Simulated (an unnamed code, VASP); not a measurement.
# PtSe2: VASP beside the unnamed code, part 2 of 2

Wanted: the spread between two codes on one cell, functional and k mesh. The cell is taken from a series of runs on this material, whose earlier steps may have relaxed, scaled, displaced or heated it; both programs get it as it stands.

VASP 6.6.1 and the unnamed code.

So far: Set-up; the unnamed code: zone-centre phonons, PBE.

### Step 3. VASP: zone-centre phonons, PBE

Level of this step: PBE; plane waves and PAW (Pt, Se) (VASP).

The same cell, functional, mesh and smearing now go to VASP, with its own data sets.

Lines of VASP's logs that name or quote its potential files are left out.

File INCAR:

```
SYSTEM = PtSe2
PREC = Accurate
ENCUT = 500
EDIFF = 1E-08
NELM = 120
ISMEAR = 1
SIGMA = 0.2
LREAL = .FALSE.
ALGO = Normal
GGA = PE
NBANDS = 17
LASPH = .TRUE.
LORBIT = 11
LWAVE = .FALSE.
LCHARG = .FALSE.
ISIF = 2
LDIPOL = .TRUE.
IDIPOL = 3
DIPOL = 0.5 0.5 0.328
LVHAR = .TRUE.
IBRION = 8
GGA_COMPAT = .FALSE.
NELMDL = -8
KPAR = 2
```

File POSCAR:

```
PtSe2
1.0
    3.6356522759      0.0000000000      0.0000000000
   -1.8178261380      3.1800529026      0.0000000000
    0.0000000000      0.0000000000     30.4600000000
Pt Se
1 2
Direct
    0.3352145918      0.6704291836      0.3282994091
    0.6657260374      0.3314520748      0.3763093190
    0.6657260374      0.3314520748      0.2802894991
```

File KPOINTS:

```
Automatic mesh
0
Gamma
15 15 1
0 0 0
```

The projector-augmented-wave data sets are Pt and Se (PBE family, release 64).

Started as:

```console
> mpirun -np 2 vasp_std
```

Numbers of over 12 decimals in the logs are rounded to 6 here.

The log of the run:

```text
[banner, memory and clock lines left out]
running    2 mpi-ranks, on    1 nodes
 distrk:  each k-point on    1 cores,    2 groups
 distr:  one band on    1 cores,    1 groups

 POSCAR found type information on POSCAR PtSe
 POSCAR found :  2 types and       3 ions
 LDA part: xc-table for (Slater+PW92), standard interpolation
 POSCAR, INCAR and KPOINTS ok, starting setup
 FFT: planning ... GRIDC
 FFT: planning ... GRID_SOFT
 FFT: planning ... GRID
 WAVECAR not read
 entering main loop
       N       E                     dE             d eps       ncg     rms          rms(c)
DAV:   1     0.171015919932E+03    0.17102E+03   -0.65727E+03  2176   0.872E+02
DAV:   2     0.641950669444E+01   -0.16460E+03   -0.15645E+03  3622   0.157E+02
DAV:   3    -0.131441083275E+02   -0.19564E+02   -0.19363E+02  2709   0.678E+01
DAV:   4    -0.134932606523E+02   -0.34915E+00   -0.34715E+00  2875   0.107E+01
DAV:   5    -0.134993127116E+02   -0.60521E-02   -0.60470E-02  3036   0.134E+00
DAV:   6    -0.134994690409E+02   -0.15633E-03   -0.15633E-03  2978   0.196E-01
DAV:   7    -0.134994746694E+02   -0.56284E-05   -0.56283E-05  3299   0.306E-02
DAV:   8    -0.134994747513E+02   -0.81867E-07   -0.81492E-07  2998   0.291E-03    0.124E+01
DAV:   9    -0.131631888017E+02    0.33629E+00   -0.46499E+00  2929   0.161E+01    0.827E+00
DAV:  10    -0.130533310554E+02    0.10986E+00   -0.19511E+00  2653   0.129E+01    0.352E+00
DAV:  11    -0.129327199406E+02    0.12061E+00   -0.36035E-01  2625   0.504E+00    0.395E-01
DAV:  12    -0.129325004416E+02    0.21950E-03   -0.26036E-02  2862   0.110E+00    0.204E-01
DAV:  13    -0.129324298226E+02    0.70619E-04   -0.96949E-04  2872   0.216E-01    0.108E-01
DAV:  14    -0.129324034022E+02    0.26420E-04   -0.94229E-05  2853   0.637E-02    0.394E-02
[...]
DAV:  23    -0.129324933323E+02   -0.15233E-05   -0.36172E-08  2186   0.594E-04    0.345E-04
DAV:  24    -0.129324937576E+02   -0.42537E-06   -0.97422E-09  2261   0.302E-04    0.125E-04
DAV:  25    -0.129324940168E+02   -0.25917E-06   -0.31779E-09  2274   0.214E-04    0.467E-05
DAV:  26    -0.129324941600E+02   -0.14317E-06   -0.69392E-10  2270   0.137E-04    0.398E-05
DAV:  27    -0.129324942653E+02   -0.10529E-06    0.15691E-10  2242   0.592E-05    0.185E-05
DAV:  28    -0.129324942933E+02   -0.28051E-07    0.64994E-10  2253   0.650E-05    0.288E-05
DAV:  29    -0.129324943111E+02   -0.17771E-07    0.71356E-10  1786   0.458E-05    0.565E-06
DAV:  30    -0.129324943145E+02   -0.34088E-08    0.83975E-10  2132   0.120E-05
   1 F= -.12932494E+02 E0= -.12932170E+02  d E =-.972240E-03
 Linear response reoptimize wavefunctions to high precision
DAV:   1    -0.129324943164E+02   -0.18977E-08    0.84009E-10  1833   0.866E-06
DAV:   2    -0.129324943164E+02    0.24556E-10    0.84510E-10  2295   0.185E-06
 Linear response DOF=           6
 Linear response progress:
  Degree of freedom:   1/  6
       N       E                     dE             d eps       ncg     rms          rms(c)
RMM:   1    -0.257363932051E+00   -0.25736E+00   -0.27760E-01  6966   0.326E+00
RMM:   2    -0.252118988204E+00    0.52449E-02   -0.70974E-03  5973   0.485E-01    0.181E-01
RMM:   3    -0.252146744482E+00   -0.27756E-04   -0.35211E-04  5820   0.112E-01    0.110E-01
[... 3 lines left out ...]
RMM:   7    -0.252703378543E+00    0.11859E-04   -0.67214E-07  6552   0.506E-03    0.962E-04
RMM:   8    -0.252696549897E+00    0.68286E-05   -0.16290E-07  6724   0.119E-03    0.448E-04
RMM:   9    -0.252693412068E+00    0.31378E-05    0.93581E-08  6718   0.703E-04    0.963E-05
RMM:  10    -0.252692671360E+00    0.74071E-06    0.21642E-07  6744   0.229E-04    0.185E-05
RMM:  11    -0.252692860091E+00   -0.18873E-06    0.73042E-08  7180   0.709E-05    0.176E-05
RMM:  12    -0.252693110719E+00   -0.25063E-06    0.18471E-08  6760   0.525E-05    0.187E-06
RMM:  13    -0.252693148489E+00   -0.37769E-07    0.66817E-10  7135   0.305E-05    0.192E-06
RMM:  14    -0.252693126017E+00    0.22472E-07    0.69027E-10  6284   0.252E-05    0.508E-07
RMM:  15    -0.252693125638E+00    0.37851E-09    0.25258E-09  5818   0.244E-05    0.116E-07
 first order change of Fermi-energy  -0.69344E-03
 force on displaced ion       1 direction 1 :  -3.563  -0.073   0.000
 Linear response progress:
  Degree of freedom:   2/  6
       N       E                     dE             d eps       ncg     rms          rms(c)
RMM:   1    -0.257259350126E+00   -0.25726E+00   -0.27630E-01  3968   0.326E+00
RMM:   2    -0.252170629318E+00    0.50887E-02   -0.71538E-03  3374   0.486E-01    0.182E-01
RMM:   3    -0.252226768658E+00   -0.56139E-04   -0.33610E-04  3312   0.109E-01    0.111E-01
RMM:   4    -0.252855339838E+00   -0.62857E-03   -0.49580E-04  3584   0.124E-01    0.219E-02
RMM:   5    -0.252822400494E+00    0.32939E-04   -0.28736E-05  3562   0.326E-02    0.917E-03
RMM:   6    -0.252813013963E+00    0.93865E-05   -0.53056E-06  3734   0.138E-02    0.326E-03
RMM:   7    -0.252809113066E+00    0.39009E-05   -0.11880E-06  3726   0.493E-03    0.964E-04
RMM:   8    -0.252798083221E+00    0.11030E-04   -0.16656E-07  3813   0.231E-03    0.533E-04
[...]
RMM:   7    -0.276013757585E+00   -0.12453E-03   -0.12638E-05  3870   0.178E-02    0.492E-03
RMM:   8    -0.276025215718E+00   -0.11458E-04   -0.13408E-06  3827   0.411E-03    0.317E-03
RMM:   9    -0.276081141405E+00   -0.55926E-04   -0.79806E-06  3802   0.882E-03    0.121E-03
RMM:  10    -0.276096762071E+00   -0.15621E-04   -0.97862E-07  3925   0.302E-03    0.694E-04
RMM:  11    -0.276109395753E+00   -0.12634E-04    0.14280E-06  3841   0.170E-03    0.463E-04
RMM:  12    -0.276114645040E+00   -0.52493E-05    0.82565E-06  3998   0.869E-04    0.299E-04
RMM:  13    -0.276122305655E+00   -0.76606E-05    0.69710E-06  4038   0.146E-03    0.138E-04
RMM:  14    -0.276121261898E+00    0.10438E-05    0.99913E-07  4128   0.535E-04    0.878E-05
RMM:  15    -0.276119663958E+00    0.15979E-05   -0.37783E-07  4188   0.499E-04    0.657E-05
RMM:  16    -0.276118577657E+00    0.10863E-05    0.49136E-07  4123   0.225E-04    0.481E-05
RMM:  17    -0.276117155241E+00    0.14224E-05    0.40544E-07  4152   0.184E-04    0.215E-05
RMM:  18    -0.276116517441E+00    0.63780E-06   -0.13099E-07  4051   0.791E-05    0.842E-06
RMM:  19    -0.276116126186E+00    0.39125E-06    0.14247E-07  4057   0.636E-05    0.458E-06
RMM:  20    -0.276116076546E+00    0.49641E-07    0.32717E-07  3996   0.362E-05    0.123E-06
RMM:  21    -0.276116084666E+00   -0.81208E-08    0.58386E-08  3617   0.238E-05    0.996E-07
 first order change of Fermi-energy   0.30358E+00
 force on displaced ion       1 direction 3 :  -0.000   0.001  -3.743
 Linear response progress:
  Degree of freedom:   4/  6
       N       E                     dE             d eps       ncg     rms          rms(c)
RMM:   1    -0.744010209163E-01   -0.74401E-01    0.51204E-02  9298   0.148E+00
RMM:   2    -0.735371830395E-01    0.86384E-03   -0.22075E-03  5939   0.238E-01    0.926E-02
RMM:   3    -0.734819762771E-01    0.55207E-04   -0.98762E-05  6261   0.532E-02    0.532E-02
RMM:   4    -0.734875044771E-01   -0.55282E-05   -0.31858E-05  6633   0.339E-02    0.796E-03
RMM:   5    -0.734981266968E-01   -0.10622E-04   -0.28098E-06  6901   0.816E-03    0.431E-03
RMM:   6    -0.734985828438E-01   -0.45615E-06   -0.34887E-07  6840   0.377E-03    0.132E-03
RMM:   7    -0.734985274660E-01    0.55378E-07   -0.29071E-07  6842   0.151E-03    0.419E-04
RMM:   8    -0.734980650279E-01    0.46244E-06   -0.24260E-08  6922   0.532E-04    0.124E-04
RMM:   9    -0.734980569160E-01    0.81119E-08   -0.17275E-07  6993   0.181E-04    0.582E-05
RMM:  10    -0.734980907490E-01   -0.33833E-07   -0.78493E-09  6933   0.812E-05    0.242E-05
RMM:  11    -0.734981376051E-01   -0.46856E-07   -0.28324E-08  6872   0.565E-05    0.503E-06
RMM:  12    -0.734981430230E-01   -0.54179E-08   -0.16652E-08  7146   0.273E-05    0.201E-06
 first order change of Fermi-energy   0.17257E-03
 force on displaced ion       2 direction 1 :  -2.404  -0.020  -0.008
 Linear response progress:
  Degree of freedom:   5/  6
       N       E                     dE             d eps       ncg     rms          rms(c)
RMM:   1    -0.747268206621E-01   -0.74727E-01    0.51915E-02  5212   0.149E+00
RMM:   2    -0.737954980644E-01    0.93132E-03   -0.22432E-03  3371   0.242E-01    0.958E-02
RMM:   3    -0.737483449581E-01    0.47153E-04   -0.10164E-04  3572   0.551E-02    0.550E-02
RMM:   4    -0.737736252121E-01   -0.25280E-04   -0.40640E-05  3878   0.365E-02    0.141E-02
RMM:   5    -0.737714989198E-01    0.21263E-05   -0.12469E-05  3879   0.131E-02    0.662E-03
RMM:   6    -0.737778222126E-01   -0.63233E-05   -0.63592E-07  3829   0.568E-03    0.141E-03
RMM:   7    -0.737774618709E-01    0.36034E-06   -0.15594E-07  3908   0.191E-03    0.606E-04
RMM:   8    -0.737770936791E-01    0.36819E-06   -0.88294E-08  3896   0.742E-04    0.319E-04
RMM:   9    -0.737766434420E-01    0.45024E-06   -0.15561E-08  3890   0.432E-04    0.682E-05
RMM:  10    -0.737766749329E-01   -0.31491E-07    0.16204E-08  3942   0.106E-04    0.299E-05
RMM:  11    -0.737767202686E-01   -0.45336E-07    0.17769E-08  3907   0.754E-05    0.954E-06
RMM:  12    -0.737767365648E-01   -0.16296E-07    0.12415E-08  4013   0.367E-05    0.644E-06
RMM:  13    -0.737767494998E-01   -0.12935E-07    0.17940E-09  3913   0.447E-05    0.353E-06
RMM:  14    -0.737767427008E-01    0.67990E-08    0.15144E-08  4091   0.323E-05    0.208E-06
 first order change of Fermi-energy   0.14207E-01
 force on displaced ion       2 direction 2 :   0.000  -2.456  -0.082
 Linear response progress:
  Degree of freedom:   6/  6
       N       E                     dE             d eps       ncg     rms          rms(c)
RMM:   1    -0.116899172529E+00   -0.11690E+00    0.98256E-02  5924   0.160E+00
RMM:   2    -0.113232468835E+00    0.36667E-02   -0.45186E-03  3779   0.431E-01    0.326E-01
RMM:   3    -0.117148423377E+00   -0.39160E-02   -0.25423E-02  4068   0.539E-01    0.450E-01
[... 14 lines left out ...]
RMM:  18    -0.107907991731E+00    0.50238E-06    0.68336E-08  4090   0.694E-05    0.510E-06
RMM:  19    -0.107907805286E+00    0.18645E-06    0.17349E-08  3990   0.454E-05    0.277E-06
RMM:  20    -0.107907803448E+00    0.18382E-08   -0.93504E-09  3729   0.324E-05    0.115E-06
 first order change of Fermi-energy  -0.70933E+00
 force on displaced ion       2 direction 3 :   0.000  -0.089  -7.183
 Linear response finished
```

OUTCAR, selected parts (step 3):

```text
ion  position               nearest neighbor table
   1  0.335  0.670  0.328-   2 2.56   3 2.56   2 2.57   2 2.57   3 2.57   3 2.57
   2  0.666  0.331  0.376-   1 2.56   1 2.57   1 2.57
   3  0.666  0.331  0.280-   1 2.56   1 2.57   1 2.57

  LATTYP: Found a base centered orthorhombic cell.
 ALAT       =     3.6356522759
 B/A-ratio  =     1.7493713157
 C/A-ratio  =     8.3781389661

 Subroutine GETGRP returns: Found  4 space group operations
 (whereof  2 operations were pure point group operations)

The static configuration has the point symmetry C_1h.
 The point group associated with its full space group is C_2v.

 Found     64 irreducible k-points:

   k-points           NKPTS =     64   k-points in BZ     NKDIM =     64   number of bands    NBANDS=     17

   dimension x,y,z NGX =    28 NGY =   28 NGZ =  224
   dimension x,y,z NGXF=    56 NGYF=   56 NGZF=  448

   ENCUT  =  500.0 eV  36.75 Ry    6.06 a.u.   6.63  6.68 55.54*2*pi/ulx,y,z

   NELECT =      22.0000    total number of electrons

 k-points in reciprocal lattice and weights: Automatic mesh
   0.00000000  0.00000000  0.00000000       0.004
   0.06666667  0.00000000  0.00000000       0.018
   0.13333333  0.00000000  0.00000000       0.018
   0.20000000  0.00000000  0.00000000       0.018
   0.26666667  0.00000000  0.00000000       0.018
   0.33333333  0.00000000  0.00000000       0.018
   0.40000000  0.00000000  0.00000000       0.018
   0.46666667  0.00000000  0.00000000       0.018
   0.00000000  0.06666667  0.00000000       0.009
[...]
0.00000000  0.46666667  0.00000000       0.009
   0.06666667  0.46666667  0.00000000       0.009

 dipolmoment           0.000000      0.000000      0.000000 electrons x Angstroem

 average (electrostatic) potential at core
       1 -77.3439       2 -62.1194       3 -62.1194

  Total       -0.1426708     -0.2581278     -0.0128060      0.0000000      0.0000000      0.0000000
  in kB       -0.6490815     -1.1743532     -0.0582608      0.0000000      0.0000000      0.0000000
  external PRESSURE =      -0.6272319 kB  Pullay stress =       0.0000000 kB

  energy-cutoff  :      500.00
  volume of cell :      352.17
      direct lattice vectors                 reciprocal lattice vectors
     3.635652276  0.000000000  0.000000000     0.275053807  0.157230089  0.000000000
    -1.817826138  3.180052903  0.000000000     0.000000000  0.314460177  0.000000000
     0.000000000  0.000000000 30.460000000     0.000000000  0.000000000  0.032829941

 POSITION                                       TOTAL-FORCE (eV/Angst)
 -----------------------------------------------------------------------------------
     -0.00000      2.13200     10.00000        -0.000000      0.000015      0.000000
      1.81783      1.05404     11.46238         0.000000     -0.000007      0.000171
      1.81783      1.05404      8.53762         0.000000     -0.000007     -0.000171
 -----------------------------------------------------------------------------------
    total drift:                               -0.000000      0.000154      0.000002

 Eigenvectors and eigenvalues of the dynamical matrix
 ----------------------------------------------------

   1 f  =    5.767072 THz    36.235582 2PiTHz  192.368814 cm-1    23.850682 meV
             X         Y         Z           dx          dy          dz
     -0.000000  2.132000 10.000000     0.000000   -0.002237   -0.000000
      1.817826  1.054035 11.462382    -0.000000    0.001892   -0.707102
      1.817826  1.054035  8.537618    -0.000000    0.001892    0.707102

   2 f  =    4.045337 THz    25.417603 2PiTHz  134.937924 cm-1    16.730163 meV
             X         Y         Z           dx          dy          dz
     -0.000000  2.132000 10.000000    -0.000000   -0.000000    0.548260
      1.817826  1.054035 11.462382     0.000000   -0.086771   -0.584958
      1.817826  1.054035  8.537618    -0.000000    0.086771   -0.584958

   3 f  =    3.166497 THz    19.895684 2PiTHz  105.622954 cm-1    13.095571 meV
             X         Y         Z           dx          dy          dz
     -0.000000  2.132000 10.000000    -0.000000    0.668572    0.000000
      1.817826  1.054035 11.462382     0.000000   -0.525832   -0.002464
      1.817826  1.054035  8.537618     0.000000   -0.525832    0.002464

   4 f  =    3.157192 THz    19.837225 2PiTHz  105.312604 cm-1    13.057093 meV
             X         Y         Z           dx          dy          dz
     -0.000000  2.132000 10.000000    -0.669158   -0.000000    0.000000
      1.817826  1.054035 11.462382     0.525465    0.000000    0.000000
      1.817826  1.054035  8.537618     0.525465    0.000000   -0.000000

   5 f  =    3.091350 THz    19.423523 2PiTHz  103.116328 cm-1    12.784789 meV
             X         Y         Z           dx          dy          dz
     -0.000000  2.132000 10.000000     0.000000    0.000000    0.052808
      1.817826  1.054035 11.462382    -0.000000    0.701649   -0.079334
      1.817826  1.054035  8.537618     0.000000   -0.701649   -0.079334

   6 f  =    3.061948 THz    19.238790 2PiTHz  102.135607 cm-1    12.663196 meV
             X         Y         Z           dx          dy          dz
     -0.000000  2.132000 10.000000     0.000000   -0.000000    0.000000
      1.817826  1.054035 11.462382     0.707107    0.000000   -0.000000
      1.817826  1.054035  8.537618    -0.707107   -0.000000   -0.000000

   7 f/i=    0.001292 THz     0.008116 2PiTHz    0.043087 cm-1     0.005342 meV
             X         Y         Z           dx          dy          dz
     -0.000000  2.132000 10.000000     0.743120   -0.000000    0.000000
      1.817826  1.054035 11.462382     0.473166   -0.000000   -0.000000
      1.817826  1.054035  8.537618     0.473166   -0.000000    0.000000

   8 f/i=    0.001388 THz     0.008719 2PiTHz    0.046287 cm-1     0.005739 meV
             X         Y         Z           dx          dy          dz
     -0.000000  2.132000 10.000000    -0.000000   -0.743644    0.000000
      1.817826  1.054035 11.462382    -0.000000   -0.472755   -0.000088
      1.817826  1.054035  8.537618    -0.000000   -0.472755    0.000088

   9 f/i=    0.606726 THz     3.812174 2PiTHz   20.238211 cm-1     2.509217 meV
             X         Y         Z           dx          dy          dz
     -0.000000  2.132000 10.000000    -0.000000    0.000000    0.834639
      1.817826  1.054035 11.462382    -0.000000    0.012605    0.389269
      1.817826  1.054035  8.537618     0.000000   -0.012605    0.389269

 ELASTIC MODULI CONTR FROM IONIC RELAXATION (kBar)
 Direction    XX          YY          ZZ          XY          YZ          ZX
 --------------------------------------------------------------------------------
 XX        -170.9278    -81.3332   -168.0013      0.0000      0.0000     -0.0000
 YY         -81.3332   -187.2414   -173.9992      0.0000      0.0000     -0.0000
 ZZ        -168.0013   -173.9992   -224.6846      0.0000      0.0000     -0.0000
 XY           0.0000      0.0000      0.0000    -44.7203      0.0000     -0.0000
 YZ           0.0000     -0.0000      0.0000      0.0000    -56.6627      0.0000
 ZX          -0.0000     -0.0000     -0.0000     -0.0000      0.0000    -56.6170
 --------------------------------------------------------------------------------

 vacuum level on the upper side and lower side of the slab         1.915         1.915
```

Energies printed during the response cycles are not total energies of the cell.

### Step 4. Comparison

Known differences besides the potentials themselves: the unnamed code cuts the interaction across the vacuum, VASP repeats the sheet with a dipole correction (LDIPOL); the data sets hold 50 valence electrons in the unnamed code (on its PAW soft_1 files) and 22 in VASP; the cutoff is 420 eV in the unnamed code and 500 eV in VASP. Total energies have different zeros and are not compared.

Both answers:

| quantity | unnamed code | VASP | difference |
| --- | --- | --- | --- |
| frequency 1 of the sorted lists (cm⁻¹) | 0.0 | -20.2 | +20.2 |

That frequency is where the two lists differ most. Here are all the zone-centre modes by rising frequency (cm⁻¹; imaginary ones negative). Three are rigid translations and should lie at zero:

| program | modes |
| --- | --- |
| unnamed code | 0.0, 0.0, 0.0, 101.1, 101.9, 104.0, 104.1, 128.1, 191.3 |
| VASP | -20.2, 0.0, 0.0, 102.1, 103.1, 105.3, 105.6, 134.9, 192.4 |

Not compared: the zone-centre modes one by one (VASP has an acoustic mode far from zero). Where the cell holds vacuum, a pressure given here is an average over it and none of the material.

### Step 5. Outcome

```yaml
difference_in_frequency_1_of_the_sorted_lists_zone_centre_phonons_pbe: 20 cm⁻¹
```

In words: The difference in frequency 1 of the sorted lists is 20 cm⁻¹ (zone-centre phonons, PBE). The data sets hold unlike numbers of valence electrons (50 in the unnamed code and 22 in VASP), so part of the differences may come from the potentials. What causes the difference of the zone-centre phonons, PBE pair stays open here. How closely two codes agree says nothing of how well the functional describes the real material.

### Going back: the dipole correction in a response run

The input of VASP's phonon run in step 3 combines linear response (IBRION = 8) with the dipole correction (LDIPOL). VASP doesn't warn of that, but in this version the combination can spoil the modes that move atoms along the normal. The modes show it: a free slab can be moved in any direction at no cost, so three of them must be zero, yet only two lie within 10 cm⁻¹ of zero.

The rerun leaves the dipole correction out. Changes to INCAR:

```diff
-LDIPOL = .TRUE.
-IDIPOL = 3
-DIPOL = 0.5 0.5 0.328
-LVHAR = .TRUE.
-KPAR = 2
+KPAR = 16
```

KPAR shares the k points among the ranks. Before and after:

| run | LDIPOL |
| --- | --- |
| first run | on |
| rerun | off |
| finite displacements | on |

The modes in cm⁻¹, with imaginary ones negative and each column sorted, so that a row need not be the same vibration throughout:

| no. | first run | rerun | finite displacements | unnamed code, unchanged |
| --- | --- | --- | --- | --- |
| 1 | -20.2 | -0.1 | -0.1 | 0.0 |
| 2 | 0.0 | 0.0 | -0.1 | 0.0 |
| 3 | 0.0 | 0.0 | 0.0 | 0.0 |
| 4 | 102.1 | 102.1 | 101.9 | 101.1 |
| 5 | 103.1 | 102.9 | 102.6 | 101.9 |
| 6 | 105.3 | 105.3 | 105.4 | 104.0 |
| 7 | 105.6 | 105.6 | 105.7 | 104.1 |
| 8 | 134.9 | 129.3 | 128.4 | 128.1 |
| 9 | 192.4 | 191.9 | 191.9 | 191.3 |

Finite displacements (IBRION = 6) are an independent check, and do work with the dipole correction. Row by row, the rerun and that check differ by at most 0.9 cm⁻¹. The first run was on 2 MPI ranks of Intel Xeon Platinum 8259CL at 2.50GHz (Skylake/Cascade Lake), shared host. The new runs used another build of VASP 6.6.1, on 16 MPI ranks of AMD EPYC (Zen 3) in a virtual machine, shared host.

Row by row, the first run and the rerun differ most at no. 1 (-20.2 against -0.1 cm⁻¹) and no. 8 (134.9 against 129.3 cm⁻¹). Row by row, the rerun and the unnamed code differ by at most 1.6 cm⁻¹. These values supersede the first ones. Other numbers and conclusions above still rest on the first settings, and may be off too.

[Lines on the potential files, build, host, timing and source positions are cut from VASP's logs without a mark.]

[Logs are printed without paths, hosts, clocks, repeated set-up lines and the standing remarks that a program may print on its own settings, such as how far it seeks lower states.]

[Hosts, paths, dates, database ids (printed as entryN), source tags and the programs' standing remarks are cut or masked in the printed files.]

[VASP runs that did not converge can be left out without a line of their own.]
